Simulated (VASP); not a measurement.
Input of a VASP 6.6.1 run:

File INCAR:

```
SYSTEM = Si2Sn3
PREC     = Accurate       ! precision mode
ENCUT    = 600            ! plane-wave cutoff, eV
EDIFF    = 1E-6           ! SCF threshold, eV
ISMEAR   = 0              ! smearing method
SIGMA    = 0.1            ! smearing width, eV
LREAL    = .FALSE.        ! projectors in reciprocal space
LASPH    = .TRUE.         ! aspherical terms in the spheres
NELM     = 60             ! most SCF steps
ALGO     = Normal         ! electronic algorithm
ISIF     = 3              ! what is computed and relaxed
LWAVE    = .FALSE.        ! write WAVECAR
LCHARG   = .FALSE.        ! write CHGCAR
GGA      = PE             ! functional
IBRION   = 2              ! ionic algorithm
NSW      = 90             ! ionic steps
EDIFFG   = -0.04          ! ionic threshold
```

KPOINTS

```
regular mesh
0
G
  6 6 2
  0 0 0
```

Contents of POSCAR:

```
Si2Sn3
1.0
    3.0432594600      0.0000000000      0.0000000000
   -1.5216297300      2.6355400000      0.0000000000
    0.0000000000      0.0000000000     14.2889877000
Si Sn
2 3
Direct
    0.0000000000      0.0000000000      0.6000000000
    0.0000000000      0.0000000000      0.4000000000
    0.0000000000      0.0000000000      0.8000000000
    0.0000000000      0.0000000000      0.0000000000
    0.0000000000      0.0000000000      0.2000000000
```

Potentials or basis: VASP PAW PBE potentials, release 64 (Si, Sn_d).

The run is started by

```sh
$ cat potpaw_PBE.64/Si/POTCAR potpaw_PBE.64/Sn_d/POTCAR > POTCAR
$ mpirun -np 1 vasp_std > vasp.out
```

(1) Estimate the space group after relaxing (to 0.1 Å).

(2) Predict the relaxed cell.

(3) Predict the relaxed volume.

## Answers

(1) P6/mmm (No. 191).

(2) a = 3.089 Å, b = 3.089 Å, c = 14.541 Å, α = 90.00°, β = 90.00°, γ = 120.00°.

(3) 24.03 Å³/atom.

Caveat: the k points lie up to 0.39 Å⁻¹ apart in the final cell; the highest band isn't always empty, so the run may have too few bands.

Time and hardware: the PBE cell relaxation behind this (5 atoms in its input) took 8.8 min of wall time on one MPI rank of AMD EPYC 7R13 (Zen 3). The host was shared with other jobs, which can slow a run.

A second look at the settings:

There is a warning in the output of the VASP run above:

```
Your highest band is occupied at some k-points! Unless you are
performing a calculation for an insulator or semiconductor, without
unoccupied bands, you have included TOO FEW BANDS!! Please increase
the parameter NBANDS in file INCAR to ensure that the highest band
is unoccupied at all k-points. It is always recommended to include
a few unoccupied bands to accelerate the convergence of
molecular-dynamics runs (even for insulators or semiconductors),
since the presence of unoccupied bands improves wavefunction
prediction and helps to suppress 'band-crossings'.
```

With 30 bands the highest one wasn't always empty. A run without an empty band can't tell whether further states should be occupied, and if they should, its results are off.

So the calculation was run again with this line in the INCAR, and nothing else changed:

```
NBANDS = 42
```

The warning no longer appears.

|  | first run | second run |
| --- | --- | --- |
| relaxed volume per atom (Å³) | 24.03 | 24.04 |
| relaxed length of the first cell vector (Å) | 3.089 | 3.083 |
| relaxed length of the third cell vector (Å) | 14.541 | 14.605 |

Here the values hardly move, which could only be known by checking.

Both runs used VASP 6.6.1, the later one in a build with local bug fixes. The second took 7.1 min on one core of an Intel Xeon 6975P-C, on a shared host.
